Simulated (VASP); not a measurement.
Input of a VASP 6.6.1 run:

INCAR

```
SYSTEM = Mg3H2
ALGO     = Normal         ! electronic algorithm
EDIFF    = 1E-6           ! SCF threshold, eV
EDIFFG   = -0.04          ! ionic threshold
ENCUT    = 600            ! plane-wave cutoff, eV
GGA      = PE             ! functional
IBRION   = 2              ! ionic algorithm
ISIF     = 3              ! what is computed and relaxed
ISMEAR   = 0              ! smearing method
LASPH    = .TRUE.         ! aspherical terms in the spheres
LCHARG   = .FALSE.        ! write CHGCAR
LREAL    = .FALSE.        ! projectors in reciprocal space
LWAVE    = .FALSE.        ! write WAVECAR
NELM     = 100            ! most SCF steps
NSW      = 90             ! ionic steps
PREC     = Accurate       ! precision mode
SIGMA    = 0.1            ! smearing width, eV
```

KPOINTS

```
k-points
0
G
  4 4 4
  0 0 0
```

The input POSCAR:

```
Mg3H2
1.0
    4.2412093400      0.0000000000      0.0000000000
    0.0000000000      4.2412093400      0.0000000000
    0.0000000000      0.0000000000      4.2412093400
Mg H
3 2
Direct
    0.0000000000      0.5000000000      0.5000000000
    0.5000000000      0.0000000000      0.5000000000
    0.5000000000      0.5000000000      0.0000000000
    0.0000000000      0.0000000000      0.0000000000
    0.5000000000      0.5000000000      0.5000000000
```

Potentials or basis: VASP PAW PBE potentials, release 64 (Mg, H).

Command:

```console
$ cat potpaw_PBE.64/Mg/POTCAR potpaw_PBE.64/H/POTCAR > POTCAR
$ mpirun -np 1 vasp_std > vasp.out
```

**Question.** Estimate the relaxed volume.

**Answer.** 16.57 Å³/atom.

**Question.** Predict the relaxed cell.

**Answer.** a = 4.360 Å, b = 4.360 Å, c = 4.360 Å, α = 90.00°, β = 90.00°, γ = 90.00°.

**Question.** Estimate the space group after relaxing (to 0.1 Å).

**Answer.** Pm-3m (No. 221).

Final structure:
```cif
data_structure
_symmetry_space_group_name_H-M 'P 1'
_symmetry_Int_Tables_number 1
_cell_length_a 4.3595
_cell_length_b 4.3595
_cell_length_c 4.3595
_cell_angle_alpha 90.000
_cell_angle_beta 90.000
_cell_angle_gamma 90.000
_cell_volume 82.86
loop_
_atom_site_label
_atom_site_type_symbol
_atom_site_fract_x
_atom_site_fract_y
_atom_site_fract_z
_atom_site_occupancy
Mg1 Mg 0.00000 0.50000 0.50000 1
Mg2 Mg 0.50000 0.00000 0.50000 1
Mg3 Mg 0.50000 0.50000 0.00000 1
H1 H 0.00000 0.00000 0.00000 1
H2 H 0.50000 0.50000 0.50000 1
```

Caveat: the k points lie up to 0.36 Å⁻¹ apart in the final cell; the highest band isn't always empty, so the run may have too few bands.

Timing: the PBE cell relaxation behind this (5 atoms in its input) took 36 s of wall time on one MPI rank of AMD EPYC 7R13. The host was shared with other jobs.

A closer look at the VASP input:

There is a warning in the output of the VASP run above:

```
Your highest band is occupied at some k-points! Unless you are
performing a calculation for an insulator or semiconductor, without
unoccupied bands, you have included TOO FEW BANDS!! Please increase
the parameter NBANDS in file INCAR to ensure that the highest band
is unoccupied at all k-points. It is always recommended to include
a few unoccupied bands to accelerate the convergence of
molecular-dynamics runs (even for insulators or semiconductors),
since the presence of unoccupied bands improves wavefunction
prediction and helps to suppress 'band-crossings'.
```

With 8 bands the highest one wasn't always empty. A run without an empty band can't tell whether further states should be occupied, and if they should, its results are off.

The run was repeated with this line in the INCAR, all else as before:

```
NBANDS = 14
```

The warning no longer appears.

|  | first run | second run |
| --- | --- | --- |
| relaxed volume per atom (Å³) | 16.57 | 16.56 |
| relaxed length of the first cell vector (Å) | 4.360 | 4.358 |

Here the values hardly move, which could only be known by checking.

Both runs used VASP 6.6.1, the later one in a build with local bug fixes. The second took 19 s on one core of an Intel Xeon 6975P-C, on a shared host.
